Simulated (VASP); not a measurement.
# Ga3BiO4 (I-42m) in VASP: single point with PBE

Aim: the single point of Ga3BiO4 with PBE.

Everything below comes from runs of VASP 6.6.1. Logs are shortened: lines on timing, memory, paths and dates and some standing lists are left out, and cuts for length are marked.

## (1) The structure

Symmetry: I-42m, No. 121, tetragonal system. The conventional cell has a = 4.344 Å, b = 4.344 Å, c = 12.787 Å, α = 90.00°, β = 90.00°, γ = 90.00°. Ga (site symmetry -4) has 4 O at 1.88 Å as nearest neighbours. Ga (site symmetry -42m) is surrounded by 4 O at 2.64 Å. Around Bi (site symmetry -42m) lie 4 O at 2.59 Å. O (site symmetry m) is surrounded by 2 Ga at 1.88 Å.

The cell was built by a generator and needn't be a form met in nature.

## (2) Single point, PBE

INCAR

```
SYSTEM = Ga3BiO4
PREC     = Normal         ! precision mode
ENCUT    = 520            ! plane-wave cutoff, eV
EDIFF    = 1E-5           ! SCF threshold, eV
ISMEAR   = 0              ! smearing method
SIGMA    = 0.15           ! smearing width, eV
LREAL    = Auto         
LASPH    = .True.         ! aspherical terms in the spheres
NELM     = 80             ! most SCF steps
ALGO     = Fast           ! electronic algorithm
ISIF     = 2              ! what is computed and relaxed
LWAVE    = .False.        ! write WAVECAR
LCHARG   = .False.        ! write CHGCAR
GGA      = PE             ! functional
```

KPOINTS

```
Automatic mesh
0
Gamma
  7 7 7
  0 0 0
```

POSCAR

```
Ga3BiO4
1.0
   -2.1721300000      2.1721300000      6.3933100000
    2.1721300000     -2.1721300000      6.3933100000
    2.1721300000      2.1721300000     -6.3933100000
Ga Bi O
3 1 4
Direct
    0.2500000000      0.7500000000      0.5000000000
    0.7500000000      0.2500000000      0.5000000000
    0.0000000000      0.0000000000      0.0000000000
    0.5000000000      0.5000000000      0.0000000000
    0.0906710000      0.0906710000      0.5125020000
    0.4218310000      0.9093290000      0.0000000000
    0.5781690000      0.5781690000      0.4874980000
    0.9093290000      0.4218310000      0.0000000000
```

Potentials or basis: VASP PAW PBE potentials, release 64 (Ga_d, Bi_d, O).

Command:

```
> cat potpaw_PBE.64/Ga_d/POTCAR potpaw_PBE.64/Bi_d/POTCAR potpaw_PBE.64/O/POTCAR > POTCAR
> mpirun -np 1 vasp_std > vasp.out
```

OUTCAR:

```text
SYSTEM = Ga3BiO4
   PREC = Normal
   ENCUT = 520
   EDIFF = 1E-5
   ISMEAR = 0
   LREAL = Auto
   LASPH = .True.
   NELM = 80
   ISIF = 2
   GGA = PE

 ion  position               nearest neighbor table
   1  0.250  0.750  0.500-   5 1.88   6 1.88   7 1.88   8 1.88
   2  0.750  0.250  0.500-   5 1.88   7 1.88   8 1.88   6 1.88
   3  0.000  0.000  0.000-   4 3.07   4 3.07   4 3.07   4 3.07
   4  0.500  0.500  0.000-   5 2.59   6 2.59   8 2.59   7 2.59   3 3.07   3 3.07   3 3.07   3 3.07

   5  0.091  0.091  0.513-   1 1.88   2 1.88   4 2.59
   6  0.422  0.909  0.000-   2 1.88   1 1.88   4 2.59
   7  0.578  0.578  0.487-   1 1.88   2 1.88   4 2.59
   8  0.909  0.422  0.000-   1 1.88   2 1.88   4 2.59

  LATTYP: Found a body centered tetragonal cell.
 ALAT       =     4.3442600000
 C/A-ratio  =     2.9433367248

  Lattice vectors:

 A1 = (  -2.1721300000,   2.1721300000,   6.3933100000)
 A2 = (   2.1721300000,  -2.1721300000,   6.3933100000)
 A3 = (   2.1721300000,   2.1721300000,  -6.3933100000)

Analysis of symmetry for initial positions (statically):
=====================================================================
 Subroutine PRICEL returns:
 Original cell was already a primitive cell.

 Routine SETGRP: Setting up the symmetry group for a
 body centered tetragonal supercell.

 Subroutine GETGRP returns: Found  8 space group operations
 (whereof  8 operations were pure point group operations)
 out of a pool of 16 trial point group operations.

The static configuration has the point symmetry D_2d.

Analysis of symmetry for dynamics (positions and initial velocities):
=====================================================================
 Subroutine PRICEL returns:
 Original cell was already a primitive cell.

 Routine SETGRP: Setting up the symmetry group for a
 body centered tetragonal supercell.

 Subroutine GETGRP returns: Found  8 space group operations
 (whereof  8 operations were pure point group operations)
 out of a pool of 16 trial point group operations.

The dynamic configuration has the point symmetry D_2d.

 Subroutine INISYM returns: Found  8 space group operations
 (whereof  8 operations are pure point group operations),
 and found     1 'primitive' translations

----------------------------------------------------------------------------------------

                                     Primitive cell

  volume of cell :     120.6584

  direct lattice vectors                    reciprocal lattice vectors
    -2.172130000  2.172130000  6.393310000     0.000000000  0.230188801  0.078206750
     2.172130000 -2.172130000  6.393310000     0.230188801  0.000000000  0.078206750
     2.172130000  2.172130000 -6.393310000     0.230188801  0.230188801  0.000000000

  length of vectors
     7.093004316  7.093004316  7.093004316     0.243111456  0.243111456  0.325536124

  position of ions in fractional coordinates (direct lattice)
     0.250000000  0.750000000  0.500000000
     0.750000000  0.250000000  0.500000000
     0.000000000  0.000000000  0.000000000
     0.500000000  0.500000000  0.000000000
     0.090671000  0.090671000  0.512502000
     0.421831000  0.909329000  0.000000000
     0.578169000  0.578169000  0.487498000
     0.909329000  0.421831000  0.000000000

  ion indices of the primitive-cell ions
   primitive index   ion index
                 1           1
                 2           2
                 3           3
                 4           4
                 5           5
                 6           6
                 7           7
                 8           8

----------------------------------------------------------------------------------------

 KPOINTS: Automatic mesh

Automatic generation of k-mesh.
 Grid dimensions read from file:
 generate k-points for:    7    7    7

 Generating k-lattice:

  Cartesian coordinates                     Fractional coordinates (reciprocal lattice)
     0.000000000  0.032884114  0.011172393     0.142857143 -0.000000000  0.000000000
     0.032884114  0.000000000  0.011172393    -0.000000000  0.142857143  0.000000000
     0.032884114  0.032884114  0.000000000     0.000000000  0.000000000  0.142857143

  Length of vectors
     0.034730208  0.034730208  0.046505161

  Shift w.r.t. Gamma in fractional coordinates (k-lattice)
     0.000000000  0.000000000  0.000000000

 Subroutine IBZKPT returns following result:
 ===========================================

 Found     40 irreducible k-points:

 Following reciprocal coordinates:
            Coordinates               Weight
  0.000000  0.000000  0.000000      1.000000
  0.142857  0.000000  0.000000      8.000000
  0.285714  0.000000 -0.000000      8.000000
  0.428571  0.000000  0.000000      8.000000
  0.142857  0.142857  0.000000      8.000000
  0.285714  0.142857  0.000000     16.000000
[... 16 lines left out ...]
 -0.142857  0.285714  0.142857      8.000000
 -0.428571  0.428571  0.142857      8.000000
 [... further k-points ...]
   k-points           NKPTS =     40   k-points in BZ     NKDIM =     40   number of bands    NBANDS=     46
   number of dos      NEDOS =    301   number of ions     NIONS =      8
   total plane-waves  NPLWV =  64000
   dimension x,y,z NGX =    40 NGY =   40 NGZ =   40
   dimension x,y,z NGXF=    80 NGYF=   80 NGZF=   80
   ions per type =               3   1   4
   NGX,Y,Z   is equivalent  to a cutoff of   9.38,  9.38,  9.38 a.u.
   NGXF,Y,Z  is equivalent  to a cutoff of  18.75, 18.75, 18.75 a.u.
 SYSTEM =  Ga3BiO4
   PREC   = normal    normal or accurate (medium, high low for compatibility)
   ISTART =      0    job   : 0-new  1-cont  2-samecut
   ICHARG =      2    charge: 1-file 2-atom 10-const
   ISPIN  =      1    spin polarized calculation?
   LNONCOLLINEAR =      F non collinear calculations
   LSORBIT =      F    spin-orbit coupling
   LASPH  =      T    aspherical Exc in radial PAW
   ENCUT  =  520.0 eV  38.22 Ry    6.18 a.u.  13.19 13.19 13.19*2*pi/ulx,y,z
   NELM   =     80;   NELMIN=  2; NELMDL= -5     # of ELM steps
   EDIFF  = 0.1E-04   stopping-criterion for ELM
   LREAL  =      T    real-space projection
   EDIFFG = 0.1E-03   stopping-criterion for IOM
   NSW    =      0    number of steps for IOM
   IBRION =     -1    ionic relax: 0-MD 1-quasi-New 2-CG
   NFREE  =      0    steps in history (QN), initial steepest desc. (CG)
   ISIF   =      2    stress and relaxation
   ISYM   =      2    0-nonsym 1-usesym 2-fastsym
   POTIM  = 0.5000    time-step for ionic-motion
   TEBEG  =    0.0;   TEEND  =   0.0 temperature during run
   PSTRESS=    0.0 pullay stress
   NELECT =      78.0000    total number of electrons
   NUPDOWN=      -1.0000    fix difference up-down
   EMIN   =  10.00;   EMAX   =-10.00  energy-range for DOS
   EFERMI =   0.00;   METHOD = LEGACY
   ISMEAR =     0;   SIGMA  =   0.15  broadening in eV -4-tet -1-fermi 0-gaus
   EFERMI_NEDOS =   21; number of points for ismear=-14 and -15
   IALGO  =     68    algorithm
   IMIX   =      4    mixing-type and parameters
     AMIX     =   0.40;   BMIX     =  1.00
     AMIX_MAG =   1.60;   BMIX_MAG =  1.00
  volume/ion in A,a.u.               =      15.08       101.78
  Fermi-wavevector in a.u.,A,eV,Ry     =   1.415535  2.674973 27.262524  2.003739
  Thomas-Fermi vector in A             =   2.536963
   LORBIT       =      0    0 simple, 1 ext, 2 COOP (PROOUT), +10 PAW based schemes
   GGA     = PE    functional components
   LHFCALC =     F    Hartree Fock is set to
   AEXX    =    0.0000 exact exchange contribution
   IVDW    =     0    specifies the selected vdW correction
   LEPSILON=     F    determine dielectric tensor
   LRPA    =     F    only Hartree local field effects (RPA)
 non-spin polarized calculation
 RMM-DIIS sequential band-by-band and
 Gauss-broadening in eV      SIGMA  =   0.15
  energy-cutoff  :      520.00
  volume of cell :      120.66
 maximum number of plane-waves:      3281
   NGX = 27   NGY = 27   NGZ = 27

 number of electron      77.9999971 magnetization

 Free energy of the ion-electron system (eV)
  ---------------------------------------------------
  ext. energy  EPLUGINS =         0.00000000
  ---------------------------------------------------
  free energy    TOTEN  =       -42.38693280 eV

  energy without entropy =      -42.36575157  energy(sigma->0) =      -42.37634218

 E-fermi :   5.1020     XC(G=0): -10.5575

 val. band max:        5.0975413877   @ k =  -0.2857   0.4286   0.1429
 cond. band min:       5.1476114901   @ k =  -0.1429  -0.2857   0.1429
 fundamental gap:      0.0500701024
 Fermi energy:         5.1020339604

 k-point     1 :       0.0000    0.0000    0.0000
  band No.  band energies     occupation
      1     -18.0253      2.00000
      2     -17.9924      2.00000
      3     -17.9924      2.00000
      4     -17.9073      2.00000
      5     -17.9015      2.00000
      6     -14.3942      2.00000
[... 38 lines left out ...]
     45      10.2523      0.00000
     46      10.2924      0.00000

 k-point     2 :       0.1429    0.0000    0.0000
  band No.  band energies     occupation
      1     -18.0242      2.00000
      2     -17.9934      2.00000
      3     -17.9923      2.00000
      4     -17.9079      2.00000
      5     -17.8993      2.00000
      6     -14.3432      2.00000
[... 38 lines left out ...]
     45      10.6432      0.00000
     46      11.2338      0.00000

 k-point     3 :       0.2857    0.0000   -0.0000
  band No.  band energies     occupation
      1     -18.0217      2.00000
      2     -17.9958      2.00000
      3     -17.9921      2.00000
      4     -17.9092      2.00000
      5     -17.8944      2.00000
      6     -14.2014      2.00000
[... 38 lines left out ...]
     45      10.2707      0.00000
     46      11.0464      0.00000

 k-point     4 :       0.4286    0.0000    0.0000
  band No.  band energies     occupation
      1     -18.0199      2.00000
      2     -17.9977      2.00000
      3     -17.9919      2.00000
      4     -17.9102      2.00000
      5     -17.8904      2.00000
      6     -14.0018      2.00000
[... 920 lines left out ...]
     45      10.8993      0.00000
     46      11.5822      0.00000

 k-point    23 :      -0.1429    0.2857    0.1429
  band No.  band energies     occupation
      1     -18.0200      2.00000
      2     -17.9977      2.00000
      3     -17.9919      2.00000
      4     -17.9102      2.00000
      5     -17.8904      2.00000
      6     -14.0111      2.00000
[... 38 lines left out ...]
     45       9.7230      0.00000
     46      11.4576      0.00000

 k-point    24 :      -0.4286    0.4286    0.1429
  band No.  band energies     occupation
      1     -18.0173      2.00000
      2     -17.9973      2.00000
      3     -17.9952      2.00000
      4     -17.9152      2.00000
      5     -17.8837      2.00000
      6     -13.8903      2.00000
[... 38 lines left out ...]
     45      11.1370      0.00000
     46      12.2509      0.00000

 [... further k-points ...]

------------------------ aborting loop because EDIFF is reached ----------------------------------------

  FORCE on cell =-STRESS in cart. coord.  units (eV):
  Direction    XX          YY          ZZ          XY          YZ          ZX
  --------------------------------------------------------------------------------------
  -------------------------------------------------------------------------------------
  Total        0.0084976      0.0084976      0.2053906      0.0000000     -0.0000000      0.0000000
  in kB        0.1128370      0.1128370      2.7273056      0.0000000     -0.0000000      0.0000000
  external PRESSURE =       0.9843265 kB  Pullay stress =       0.0000000 kB

 VOLUME and BASIS-vectors are now :
 -----------------------------------------------------------------------------
  energy-cutoff  :      520.00
  volume of cell :      120.66
      direct lattice vectors                 reciprocal lattice vectors
    -2.172130000  2.172130000  6.393310000     0.000000000  0.230188801  0.078206750
     2.172130000 -2.172130000  6.393310000     0.230188801  0.000000000  0.078206750
     2.172130000  2.172130000 -6.393310000     0.230188801  0.230188801  0.000000000

 POSITION                                       TOTAL-FORCE (eV/Angst)
 -----------------------------------------------------------------------------------
      2.17213      0.00000      3.19665         0.000000     -0.000000      0.000000
      0.00000      2.17213      3.19665         0.000000     -0.000000      0.000000
      0.00000      0.00000      0.00000         0.000000     -0.000000      0.000000
      0.00000      0.00000      6.39331         0.000000     -0.000000      0.000000
      1.11322      1.11322     -2.11721         0.012442      0.012442     -0.004960
      1.05891     -1.05891      8.51052        -0.012442      0.012442      0.004960
      1.05891      1.05891      4.27610        -0.012442     -0.012442     -0.004960
     -1.05891      1.05891      8.51052         0.012442     -0.012442      0.004960
 -----------------------------------------------------------------------------------
    total drift:                               -0.000013     -0.000013     -0.000085

  FREE ENERGIE OF THE ION-ELECTRON SYSTEM (eV)
  ---------------------------------------------------
  free  energy   TOTEN  =       -42.3869327976 eV

  energy  without entropy=      -42.3657515721  energy(sigma->0) =      -42.37634218
```

Wall time 5.1 min (1 thread of Intel Xeon Platinum 8488C (Sapphire Rapids), shared host); peak memory 0.32 GiB.

Results:

| Quantity | Value |
| --- | --- |
| Free energy | -42.3869 eV |
| Pressure | 0.1 GPa |
| Largest force | 0.018 eV/Å |
| Band gap on the k mesh | none (metal or under the smearing width) |

Forces in eV/Å, atoms in the order of the input:
```
Ga   0.000  0.000  0.000
Ga   0.000  0.000  0.000
Ga   0.000  0.000  0.000
Bi   0.000  0.000  0.000
O    0.012  0.012 -0.005
O   -0.012  0.012  0.005
O   -0.012 -0.012 -0.005
O    0.012 -0.012  0.005
```

Caveat: spin-orbit coupling is left out, which moves the levels of the heavy elements.

The «fundamental gap» in VASP's log is the distance between the sampled levels on either side of the Fermi energy, which even a metal has on a finite mesh.

Refining the calculation:

There is a warning in the output of the VASP run above:

```
You have a (more or less) 'small supercell' and for smaller cells
it is recommended to use the reciprocal-space projection scheme!
The real-space optimization is not efficient for small cells and it
is also less accurate ...
Therefore, set LREAL=.FALSE. in the INCAR file.
```

LREAL = Auto evaluates the projectors on a real-space grid. That approximation is meant to save time in large cells, and LREAL = .FALSE. avoids its error.

The run was repeated with this line in the INCAR, all else as before:

```
LREAL = .FALSE.
```

The warning no longer appears.

|  | first run | second run |
| --- | --- | --- |
| energy per atom, σ → 0 (eV) | -5.2970 | -5.2971 |
| pressure (GPa) | 0.10 | 0.13 |
| largest force on an atom (eV/Å) | 0.018 | 0.015 |

Here the changes are small in absolute terms, which could only be known by checking.

Both runs used VASP 6.6.1, the later one in a build with local bug fixes. The second took 187 s on one core of an Intel Xeon 6975P-C, on a shared host.
